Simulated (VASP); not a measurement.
# Hf2F3 (Pm-3m) in VASP: a series of runs, part 2 of 2

VASP 6.6.1.

**4. Relaxation of cell and atoms, PBE**

This run uses another cell than the first one, of 17.77 Å³/atom, 1.057 times its volume.

Input file INCAR:

```
SYSTEM = Hf2F3
PREC = Accurate
ENCUT = 600
EDIFF = 1E-6
ISMEAR = 0
SIGMA = 0.1
LREAL = .False.
LASPH = .True.
NELM = 60
ALGO = Normal
ISIF = 3
LWAVE = .False.
LCHARG = .False.
GGA = PE
IBRION = 2
NSW = 90
EDIFFG = -0.04
```

Input file KPOINTS:

```
regular mesh
0
Gamma
  4 4 4
  0 0 0
```

Input file POSCAR:

```
Hf2F3
1.0
    4.4618455700      0.0000000000      0.0000000000
    0.0000000000      4.4618455700      0.0000000000
    0.0000000000      0.0000000000      4.4618455700
Hf F
2 3
Direct
    0.5000000000      0.5000000000      0.5000000000
    0.0000000000      0.0000000000      0.0000000000
    0.0000000000      0.5000000000      0.5000000000
    0.5000000000      0.0000000000      0.5000000000
    0.5000000000      0.5000000000      0.0000000000
```

Potentials or basis: VASP PAW PBE potentials, release 64 (Hf_pv, F).

Launch:

```console
$ cat potpaw_PBE.64/Hf_pv/POTCAR potpaw_PBE.64/F/POTCAR > POTCAR
$ mpirun -np 1 vasp_std > vasp.out
```

OUTCAR:

```text
SYSTEM = Hf2F3
   PREC = Accurate
   ENCUT = 600
   EDIFF = 1E-6
   ISMEAR = 0
   LREAL = .False.
   LASPH = .True.
   NELM = 60
   ISIF = 3
   GGA = PE
   IBRION = 2
   NSW = 90
   EDIFFG = -0.04

 ion  position               nearest neighbor table
   1  0.500  0.500  0.500-   3 2.23   4 2.23   5 2.23   5 2.23   4 2.23   3 2.23   2 3.86   2 3.86
                             2 3.86   2 3.86   2 3.86   2 3.86   2 3.86   2 3.86
   2  0.000  0.000  0.000-   1 3.86   1 3.86   1 3.86   1 3.86   1 3.86   1 3.86   1 3.86   1 3.86

   3  0.000  0.500  0.500-   1 2.23   1 2.23
   4  0.500  0.000  0.500-   1 2.23   1 2.23
   5  0.500  0.500  0.000-   1 2.23   1 2.23

  LATTYP: Found a simple cubic cell.
 ALAT       =     4.4618455700

  Lattice vectors:

 A1 = (   4.4618455700,   0.0000000000,   0.0000000000)
 A2 = (   0.0000000000,   4.4618455700,   0.0000000000)
 A3 = (   0.0000000000,   0.0000000000,   4.4618455700)

Analysis of symmetry for initial positions (statically):
=====================================================================
 Subroutine PRICEL returns:
 Original cell was already a primitive cell.

 Routine SETGRP: Setting up the symmetry group for a
 simple cubic supercell.

 Subroutine GETGRP returns: Found 48 space group operations
 (whereof 48 operations were pure point group operations)
 out of a pool of 48 trial point group operations.

The static configuration has the point symmetry O_h .

Analysis of symmetry for dynamics (positions and initial velocities):
=====================================================================
 Subroutine PRICEL returns:
 Original cell was already a primitive cell.

 Routine SETGRP: Setting up the symmetry group for a
 simple cubic supercell.

 Subroutine GETGRP returns: Found 48 space group operations
 (whereof 48 operations were pure point group operations)
 out of a pool of 48 trial point group operations.

The dynamic configuration has the point symmetry O_h .

 Subroutine INISYM returns: Found 48 space group operations
 (whereof 48 operations are pure point group operations),
[... 90 lines left out ...]
   NSW    =     90    number of steps for IOM
   IBRION =      2    ionic relax: 0-MD 1-quasi-New 2-CG
   NFREE  =      1    steps in history (QN), initial steepest desc. (CG)
   ISIF   =      3    stress and relaxation
   ISYM   =      2    0-nonsym 1-usesym 2-fastsym
   POTIM  = 0.5000    time-step for ionic-motion
   TEBEG  =    0.0;   TEEND  =   0.0 temperature during run
   PSTRESS=    0.0 pullay stress
   NELECT =      41.0000    total number of electrons
   NUPDOWN=      -1.0000    fix difference up-down
   EMIN   =  10.00;   EMAX   =-10.00  energy-range for DOS
   EFERMI =   0.00;   METHOD = LEGACY
   ISMEAR =     0;   SIGMA  =   0.10  broadening in eV -4-tet -1-fermi 0-gaus
   EFERMI_NEDOS =   21; number of points for ismear=-14 and -15
   IALGO  =     38    algorithm
   IMIX   =      4    mixing-type and parameters
     AMIX     =   0.40;   BMIX     =  1.00
     AMIX_MAG =   1.60;   BMIX_MAG =  1.00
  volume/ion in A,a.u.               =      17.77       119.89
  Fermi-wavevector in a.u.,A,eV,Ry     =   1.265188  2.390858 21.778840  1.600700
  Thomas-Fermi vector in A             =   2.398454
   LORBIT       =      0    0 simple, 1 ext, 2 COOP (PROOUT), +10 PAW based schemes
   GGA     = PE    functional components
   LHFCALC =     F    Hartree Fock is set to
   AEXX    =    0.0000 exact exchange contribution
   IVDW    =     0    specifies the selected vdW correction
   LEPSILON=     F    determine dielectric tensor
   LRPA    =     F    only Hartree local field effects (RPA)
 conjugate gradient relaxation of ions
 non-spin polarized calculation
 Gauss-broadening in eV      SIGMA  =   0.10
  energy-cutoff  :      600.00
  volume of cell :       88.83
 maximum number of plane-waves:      3016
 NGX is ok and might be reduce to    36
   NGX = 17   NGY = 17   NGZ = 17

--------------------------------------- Ionic step        1  -------------------------------------------

 number of electron      40.9999990 magnetization

 Free energy of the ion-electron system (eV)
  ---------------------------------------------------
  ext. energy  EPLUGINS =         0.00000000
  ---------------------------------------------------
  free energy    TOTEN  =       -31.69016429 eV

  energy without entropy =      -31.63844920  energy(sigma->0) =      -31.66430674

 E-fermi :   4.1417     XC(G=0):  -9.8982

 val. band max:        4.1273835938   @ k =   0.2500   0.2500   0.0000
 cond. band min:       4.1495257608   @ k =   0.5000   0.0000   0.0000
 fundamental gap:      0.0221421670
 Fermi energy:         4.1416509349

 k-point     1 :       0.0000    0.0000    0.0000
  band No.  band energies     occupation
      1     -29.3248      2.00000
      2     -29.3248      2.00000
      3     -29.3248      2.00000
      4     -28.4096      2.00000
      5     -28.4096      2.00000
      6     -28.4096      2.00000
[... 336 lines left out ...]
--------------------------------------- Ionic step        3  -------------------------------------------

 number of electron      40.9999961 magnetization

 Free energy of the ion-electron system (eV)
  ---------------------------------------------------
  ext. energy  EPLUGINS =         0.00000000
  ---------------------------------------------------
  free energy    TOTEN  =       -31.81441301 eV

  energy without entropy =      -31.76389512  energy(sigma->0) =      -31.78915407

 E-fermi :   4.8438     XC(G=0): -10.2657

 val. band max:        4.8393211211   @ k =   0.5000   0.2500   0.0000
 cond. band min:       4.8520040915   @ k =   0.2500   0.2500   0.2500
 fundamental gap:      0.0126829705
 Fermi energy:         4.8438101378

 k-point     1 :       0.0000    0.0000    0.0000
  band No.  band energies     occupation
      1     -28.5180      2.00000
      2     -28.5180      2.00000
      3     -28.5180      2.00000
      4     -27.5299      2.00000
      5     -27.5299      2.00000
      6     -27.5299      2.00000
[... 291 lines left out ...]
  FREE ENERGIE OF THE ION-ELECTRON SYSTEM (eV)
  ---------------------------------------------------
  free  energy   TOTEN  =       -31.8144130113 eV

  energy  without entropy=      -31.7638951197  energy(sigma->0) =      -31.78915407

 reached required accuracy - stopping structural energy minimisation
```

CONTCAR:

```text
Hf2F3
   1.00000000000000
     4.3446370710623539   -0.0000000000000000   -0.0000000000000000
    -0.0000000000000000    4.3446370710623539   -0.0000000000000000
     0.0000000000000000    0.0000000000000000    4.3446370710623539
  Hf              F
     2     3
Direct
     0.5000000000000000    0.5000000000000000    0.5000000000000000
     0.0000000000000000    0.0000000000000000    0.0000000000000000
     0.0000000000000000    0.5000000000000000    0.5000000000000000
     0.5000000000000000    0.0000000000000000    0.5000000000000000
     0.5000000000000000    0.5000000000000000    0.0000000000000000

  0.00000000E+00  0.00000000E+00  0.00000000E+00
  0.00000000E+00  0.00000000E+00  0.00000000E+00
  0.00000000E+00  0.00000000E+00  0.00000000E+00
  0.00000000E+00  0.00000000E+00  0.00000000E+00
  0.00000000E+00  0.00000000E+00  0.00000000E+00
```

Wall time 1.8 min (1 thread of Intel Xeon 8259CL, shared host); peak memory 0.22 GiB.

Results:

| Item | Value |
| --- | --- |
| Free energy | -31.8144 eV |
| Relaxed volume | 16.40 Å³/atom |
| Relaxed cell | a = 4.345 Å, b = 4.345 Å, c = 4.345 Å, α = 90.00°, β = 90.00°, γ = 90.00° |
| Space group after relaxing (to 0.05 Å) | Pm-3m (No. 221) |
| Energy gained by relaxing | 24.8 meV/atom |
| Ionic steps | 3 |
| Pressure after relaxing | 0.0 GPa |

The path:
```
step  energy change (eV)  largest force (eV/Å)  pressure (GPa)  volume (Å³)
   1              0.0000                0.0000           -5.47        88.83
   2             -0.1224                0.0000            0.77        81.25
   3             -0.1242                0.0000            0.00        82.01
```

Final structure:
```
CELL_PARAMETERS angstrom
4.34464 0.00000 0.00000
0.00000 4.34464 0.00000
0.00000 0.00000 4.34464
ATOMIC_POSITIONS crystal
Hf 0.50000 0.50000 0.50000
Hf 0.00000 0.00000 0.00000
F 0.00000 0.50000 0.50000
F 0.50000 0.00000 0.50000
F 0.50000 0.50000 0.00000
```

Caveat: the bands computed are all filled at some k points, so no gap is given; spin-orbit coupling is left out, which moves the levels of the heavy elements.

**5. The runs side by side**

```tsv
task	cell	cutoff (eV)	gap on the mesh (eV)	pressure (GPa)
single point	a = 4.380 Å, 5 atoms	520	none	-1.7
single point	a = 4.462 Å, 5 atoms	520	none	-5.4
relaxation of cell and atoms	relaxed from a = 4.462 Å, 5 atoms	600	-	0.0
```

Alike in all rows: level PBE; potentials or basis VASP PAW PBE potentials, release 64 (Hf_pv, F); no spin polarisation; k mesh 4 × 4 × 4; smearing gaussian 0.1 eV.

Caveats: spin-orbit coupling is left out, which moves the levels of the heavy elements; an odd number of electrons without spin polarisation forces a metal (some runs); a magnetic or distorted state may lie lower (some runs); the bands computed are all filled at some k points, so no gap is given (some runs).

Absolute energies hang on the potentials; compare differences alone.

A closer look at the VASP input:

There is a warning in the output of one of the VASP runs behind these results (Hf2F3, PBE, 4×4×4 mesh):

```
Your highest band is occupied at some k-points! Unless you are
performing a calculation for an insulator or semiconductor, without
unoccupied bands, you have included TOO FEW BANDS!! Please increase
the parameter NBANDS in file INCAR to ensure that the highest band
is unoccupied at all k-points. It is always recommended to include
a few unoccupied bands to accelerate the convergence of
molecular-dynamics runs (even for insulators or semiconductors),
since the presence of unoccupied bands improves wavefunction
prediction and helps to suppress 'band-crossings'.
```

With 24 bands the highest one wasn't always empty. A run without an empty band can't tell whether further states should be occupied, and if they should, its results are off.

So the calculation was run again with this line in the INCAR, all else as before:

```
NBANDS = 34
```

The warning no longer appears.

|  | first run | second run |
| --- | --- | --- |
| energy per atom, σ → 0 (eV) | -6.3578 | -6.3578 |
| relaxed volume per atom (Å³) | 16.40 | 16.40 |
| relaxed length of the first cell vector (Å) | 4.345 | 4.345 |

Here the values hardly move, which could only be known by checking.

Both runs used VASP 6.6.1, the later one in a build with local bug fixes. The second took 56 s on one core of an Intel Xeon 6975P-C, on a shared host.
